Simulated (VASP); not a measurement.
# Te2Mo (P6_3/mmc) in VASP: settings compared, part 3 of 3

VASP 6.6.1. Earlier steps stand in the parts before.

## 5. Dielectric tensor, LDA

Input file INCAR:

```
SYSTEM = Te2Mo
PREC = Accurate
ENCUT = 520
EDIFF = 1E-8
ISMEAR = 0
SIGMA = 0.02
LREAL = .False.
LASPH = .True.
NELM = 60
ALGO = Normal
ISIF = 2
LWAVE = .False.
LCHARG = .False.
GGA = CA
LEPSILON = .True.
KPAR = 4
```

Input file KPOINTS:

```
Automatic mesh
0
Gamma
  10 10 2
  0 0 0
```

Input file POSCAR:

```
Te2Mo
1.0
    3.5182000000      0.0000000000      0.0000000000
   -1.7591000000      3.0468505756      0.0000000000
    0.0000000000      0.0000000000     13.9736000000
Te Mo
4 2
Direct
    0.6666666667      0.3333333333      0.3790000000
    0.3333333333      0.6666666667      0.8790000000
    0.6666666667      0.3333333333      0.1210000000
    0.3333333333      0.6666666667      0.6210000000
    0.6666666667      0.3333333333      0.7500000000
    0.3333333333      0.6666666667      0.2500000000
```

Potentials or basis: VASP PAW LDA potentials, release 64 (Te, Mo_sv).

Started as:

```sh
$ cat potpaw_LDA.64/Te/POTCAR potpaw_LDA.64/Mo_sv/POTCAR > POTCAR
$ mpirun -np 4 vasp_std > vasp.out
```

OUTCAR:

```text
SYSTEM = Te2Mo
   PREC = Accurate
   ENCUT = 520
   EDIFF = 1E-8
   ISMEAR = 0
   LREAL = .False.
   LASPH = .True.
   NELM = 60
   ISIF = 2
   GGA = CA
   LEPSILON = .True.

 ion  position               nearest neighbor table
   1  0.667  0.333  0.379-   6 2.72   6 2.72   6 2.72   3 3.61
   2  0.333  0.667  0.879-   5 2.72   5 2.72   5 2.72   4 3.61
   3  0.667  0.333  0.121-   6 2.72   6 2.72   6 2.72   1 3.61
   4  0.333  0.667  0.621-   5 2.72   5 2.72   5 2.72   2 3.61
   5  0.667  0.333  0.750-   2 2.72   4 2.72   2 2.72   4 2.72   2 2.72   4 2.72
   6  0.333  0.667  0.250-   1 2.72   3 2.72   1 2.72   3 2.72   1 2.72   3 2.72

  LATTYP: Found a hexagonal cell.
 ALAT       =     3.5182000000
 C/A-ratio  =     3.9718037633

  Lattice vectors:

 A1 = (   3.5182000000,   0.0000000000,   0.0000000000)
 A2 = (  -1.7591000000,   3.0468505756,   0.0000000000)
 A3 = (   0.0000000000,   0.0000000000,  13.9736000000)

[... 1092 lines left out ...]
  --------------------------------------------------------------------------------
  x     0.00000     0.00000     0.00000     0.00000     0.00000     0.00000
  y     0.00000     0.00000     0.00000     0.00000     0.00000     0.00000
  z     0.00000     0.00000     0.00000     0.00000     0.00000     0.00000

 PIEZOELECTRIC TENSOR (including local field effects)  for field in x, y, z        (C/m^2)
          XX          YY          ZZ          XY          YZ          ZX
  --------------------------------------------------------------------------------
  x     0.00000     0.00000     0.00000     0.00000     0.00000     0.00000
  y     0.00000     0.00000     0.00000     0.00000     0.00000     0.00000
  z     0.00000     0.00000     0.00000     0.00000     0.00000     0.00000

 BORN EFFECTIVE CHARGES (including local field effects) (in |e|, cummulative output)
 ---------------------------------------------------------------------------------
 ion    1
    1     1.61128     0.00000     0.00000
    2     0.00000     1.61128     0.00000
    3    -0.00000    -0.00000     0.87542
 ion    2
    1     1.61128     0.00000     0.00000
    2     0.00000     1.61128    -0.00000
    3     0.00000    -0.00000     0.87542
 ion    3
    1     1.61128     0.00000     0.00000
    2     0.00000     1.61128     0.00000
    3    -0.00000     0.00000     0.87542
 ion    4
    1     1.61128     0.00000     0.00000
    2     0.00000     1.61128     0.00000
    3     0.00000    -0.00000     0.87542
 ion    5
    1    -3.22255     0.00000     0.00000
    2     0.00000    -3.22255     0.00000
    3    -0.00000     0.00000    -1.75085
 ion    6
    1    -3.22255     0.00000     0.00000
    2     0.00000    -3.22255     0.00000
    3    -0.00000     0.00000    -1.75085
```

stdout:

```text
POSCAR found type information on POSCAR TeMo
 POSCAR found :  2 types and       6 ions
 scaLAPACK will be used
 LDA part: xc-table for (Slater(with rela. corr.)+CA(PZ))
 , standard interpolation
 POSCAR, INCAR and KPOINTS ok, starting setup
 FFT: planning ... GRIDC
 FFT: planning ... GRID_SOFT
 FFT: planning ... GRID
 WAVECAR not read
 entering main loop
 Linear response reoptimize wavefunctions to high precision
 Linear response G [H, r] |phi>, progress :
  Direction:   1
 Linear response G [H, r] |phi>, progress :
  Direction:   2
 Linear response G [H, r] |phi>, progress :
  Direction:   3
 Linear response to external field (no local field effect), progress :
  Direction:   1
 dielectric tensor                  component  1 :    20.447    -0.683     0.000
 Linear response to external field (no local field effect), progress :
  Direction:   2
 dielectric tensor                  component  2 :    -0.683    21.837    -0.000
 Linear response to external field (no local field effect), progress :
  Direction:   3
 dielectric tensor                  component  3 :     0.000    -0.000    14.668
 Linear response to external field, progress :
  Direction:   1
 dielectric tensor                  component  1 :    20.011     0.066    -0.000
 Linear response to external field, progress :
  Direction:   2
 dielectric tensor                  component  2 :     0.068    20.011    -0.000
 Linear response to external field, progress :
  Direction:   3
 dielectric tensor                  component  3 :     0.000    -0.000    11.231
 Born effective charges drift removed
```

Wall time 12 min (4 MPI ranks of Intel Xeon Platinum 8488C (Sapphire Rapids), shared host); peak memory 0.73 GiB.

What came out:

- Band gap on the k mesh: 0.67 eV, indirect (least direct gap 1.15 eV)
- Electronic dielectric tensor (diagonal): 20.01, 20.01, 11.23
- Born charges (mean of the diagonal): Te +1.37; Mo -2.73 e

Electronic dielectric tensor:
```
20.01  0.00  0.00
 0.00 20.01  0.00
 0.00  0.00 11.23
```

Born effective charge tensors (e):
atom 1, Te
```
1.61 0.00 0.00
0.00 1.61 0.00
0.00 0.00 0.88
```
atom 2, Te
```
1.61 0.00 0.00
0.00 1.61 0.00
0.00 0.00 0.88
```
atom 3, Te
```
1.61 0.00 0.00
0.00 1.61 0.00
0.00 0.00 0.88
```
atom 4, Te
```
1.61 0.00 0.00
0.00 1.61 0.00
0.00 0.00 0.88
```
atom 5, Mo
```
-3.22  0.00  0.00
 0.00 -3.22  0.00
 0.00  0.00 -1.75
```
atom 6, Mo
```
-3.22  0.00  0.00
 0.00 -3.22  0.00
 0.00  0.00 -1.75
```

Caveat: the gap is small at this level, so the dielectric constant is sensitive to it; spin-orbit coupling is left out, which moves the levels of the heavy elements.

## 6. The reference run

An earlier run on the cell as given: functional PBEsol; potentials or basis VASP PAW PBE potentials, release 64 (Te, Mo_sv); cutoff 520 eV; k mesh 9 × 9 × 2; occupations fermi-dirac, width 0.05 eV; no spin polarisation.

* Pressure: -1.0 GPa
* Largest force: 0.061 eV/Å
* Band gap on the k mesh: 0.75 eV, indirect (least direct gap 1.04 eV)

## 7. Summary

```tsv
task	level	potentials or basis	k mesh	cutoff (eV)	smearing	ladder	GW scheme	GW iterations	cutoff of the response function	frequency points	mesh quality	gap on the mesh (eV)	pressure (GPa)	largest force (eV/Å)
band structure	PBE	VASP PAW PBE potentials, release 54 (Te, Mo_sv)	9 × 9 × 2	520	fermi-dirac 0.05 eV	-	-	-	-	-	not flagged	0.78	-	-
band structure	PBE	VASP PAW PBE potentials, release 54 (Te, Mo)	9 × 9 × 2	500	fermi-dirac 0.05 eV	-	-	-	-	-	not flagged	0.78	2.5	0.12
evGW0 quasiparticle levels	PBE	VASP PAW PBE potentials, release 64 (Te_GW, Mo_sv_GW)	4 × 4 × 1	500	gaussian 0.01 eV	gaps	evGW0	4	120	50	coarse	-	-	-
dielectric tensor	LDA	VASP PAW LDA potentials, release 64 (Te, Mo_sv)	10 × 10 × 2	520	gaussian 0.02 eV	free	-	-	-	-	not flagged	0.67	-	-
single point	PBEsol	VASP PAW PBE potentials, release 64 (Te, Mo_sv)	9 × 9 × 2	520	fermi-dirac 0.05 eV	free	-	-	-	-	not flagged	0.75	-1.0	0.06
```

Alike in all rows: no spin polarisation; cell as given.

Caveats: some runs use coarse meshes; spin-orbit coupling is left out, which moves the levels of the heavy elements; this functional lacks dispersion, which binds the layers, so the pressure and a relaxed spacing across them are unreliable (some runs); an odd mesh through Γ misses points on the zone boundary, where band edges often lie (some runs); screening cutoff and mesh are small and nothing is extrapolated, so the quasiparticle values aren't converged (some runs); the gap is small at this level, so the dielectric constant is sensitive to it (some runs); the PAW data sets were made with another functional, which shifts forces and pressure a little (some runs).

Absolute energies hang on the potentials; compare differences alone.

## 8. Against experiment

Step 2. Against the measured gap of Te2Mo, 0.88 eV (indirect; 300 K; quoted in “Broadband infrared study of pressure-tunable Fano resonance and metallization transition in 2H-MoTe2”, 2022, pmc:9569381), the calculated 0.72 eV is off by -0.16 eV. Spin-orbit coupling on Mo, Te is left out. The value is that of PBE, without temperature or zero-point motion. Semilocal functionals fall short of measured gaps as a rule.

Step 3. A measured gap of Te2Mo is 0.88 eV (indirect; 300 K; quoted in “Broadband infrared study of pressure-tunable Fano resonance and metallization transition in 2H-MoTe2”, 2022, pmc:9569381); the calculated 0.72 eV misses it by -0.16 eV. Spin-orbit coupling on Mo, Te is left out. The value is that of PBE, without temperature or zero-point motion. Semilocal functionals fall short of measured gaps as a rule.

Step 5. A measured gap of Te2Mo is 0.88 eV (indirect; 300 K; quoted in “Broadband infrared study of pressure-tunable Fano resonance and metallization transition in 2H-MoTe2”, 2022, pmc:9569381); the calculated 0.67 eV misses it by -0.21 eV. Spin-orbit coupling on Mo, Te is left out. The value is that of LDA on a finite k mesh, which can miss the band edges, without temperature or zero-point motion. Semilocal functionals fall short of measured gaps as a rule.
